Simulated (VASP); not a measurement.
Runs of VASP 6.6.1 on MgBeS3. The structure is that of space group P-3m1 (No. 164), or close to it. The cells are those of the table. 

```tsv
task	potentials or basis	cell	k mesh	cutoff (eV)	smearing	second run	gap on the mesh (eV)	pressure (GPa)	relaxed volume (Å³/atom)	largest force (eV/Å)
single point	VASP PAW PBE potentials, release 64 (Mg_sv, Be, S)	a = 3.738, b = 3.738, c = 15.043 Å, angles 90.0, 90.0, 120.0°, 10 atoms	5 × 5 × 1	600	gaussian 0.2 eV	valence_matched	0.10	(b)	-	0.11
single point	VASP PAW PBE potentials, release 64 (Mg, Be, S)	a = 3.761, b = 3.761, c = 14.925 Å, angles 90.0, 90.0, 120.0°, 10 atoms	6 × 6 × 2	520	gaussian 0.2 eV	-	0.27	-0.2	-	(a)
single point	VASP PAW PBE potentials, release 64 (Mg, Be, S)	a = 3.761, b = 3.761, c = 14.925 Å, angles 90.0, 90.0, 120.0°, 10 atoms	12 × 12 × 4	520	gaussian 0.01 eV	-	0.15	-0.2	-	0.09
relaxation of cell and atoms	VASP PAW PBE potentials, release 64 (Mg, Be, S)	relaxed from a = 3.600, b = 3.600, c = 16.100 Å, angles 90.0, 90.0, 120.0°, 10 atoms	5 × 5 × 1	600	gaussian 0.2 eV	-	0.25	0.0	18.23	0.05
relaxation of cell and atoms	VASP PAW PBE potentials, release 64 (Mg_sv, Be, S)	relaxed from a = 3.600, b = 3.600, c = 16.100 Å, angles 90.0, 90.0, 120.0°, 10 atoms	5 × 5 × 1	600	gaussian 0.2 eV	valence_matched	0.25	0.0	18.24	0.06
single point	VASP PAW PBE potentials, release 64 (Mg, Be, S)	a = 3.738, b = 3.738, c = 15.043 Å, angles 90.0, 90.0, 120.0°, 10 atoms	5 × 5 × 1	520	gaussian 0.2 eV	-	0.10	-0.2	-	0.09
```

Alike in all rows: level PBE; no spin polarisation.

Problem. Fill in the values left out.

Solution. (a) 0.15; (b) -0.1.

Caveats: the cutoff is under 1.25 times the usual one of these potentials, so pressure, stress and relaxed cells hold a basis-set (Pulay) error (some runs); the relaxation stopped at a loose force limit of 0.08 eV/Å, so its end isn't a converged minimum (some runs).

A k mesh can miss the band edges.

The runs don't all hold the same shells in valence.

A closer look at the VASP input:

A setting needs another look in some of the VASP runs behind these results. With these potentials the plane-wave cutoff is too low for an accurate stress. An incomplete basis shows most in the stress, where it acts as a false pressure (Pulay stress), and so also in a relaxed cell. The usual choice for stresses is about 1.3 times the largest ENMAX.

Each run in the table below was done again with the change shown and all else as before. No other runs are compared here.

| run | change | quantity | first run | second run |
| --- | --- | --- | --- | --- |
| MgBeS3, PBE, 5×5×1 mesh, Mg_sv, fixed geometry | ENCUT 600 → 650 | pressure (GPa) | -0.11 | -0.17 |
| MgBeS3, PBE, 5×5×1 mesh, Mg_sv, relaxed cell | ENCUT 600 → 650 | gap on the k mesh (eV) | 0.25 | 0.25 |

The changes in the table are small in absolute terms, which could only be known by checking.

All runs used VASP 6.6.1, the later ones in a build with local bug fixes that don't change this comparison. The second runs took 63 s to 8.9 min each on one core of an Intel Xeon, on a shared host.

The runs were launched with `mpirun -np 1 vasp_std > vasp.out`.
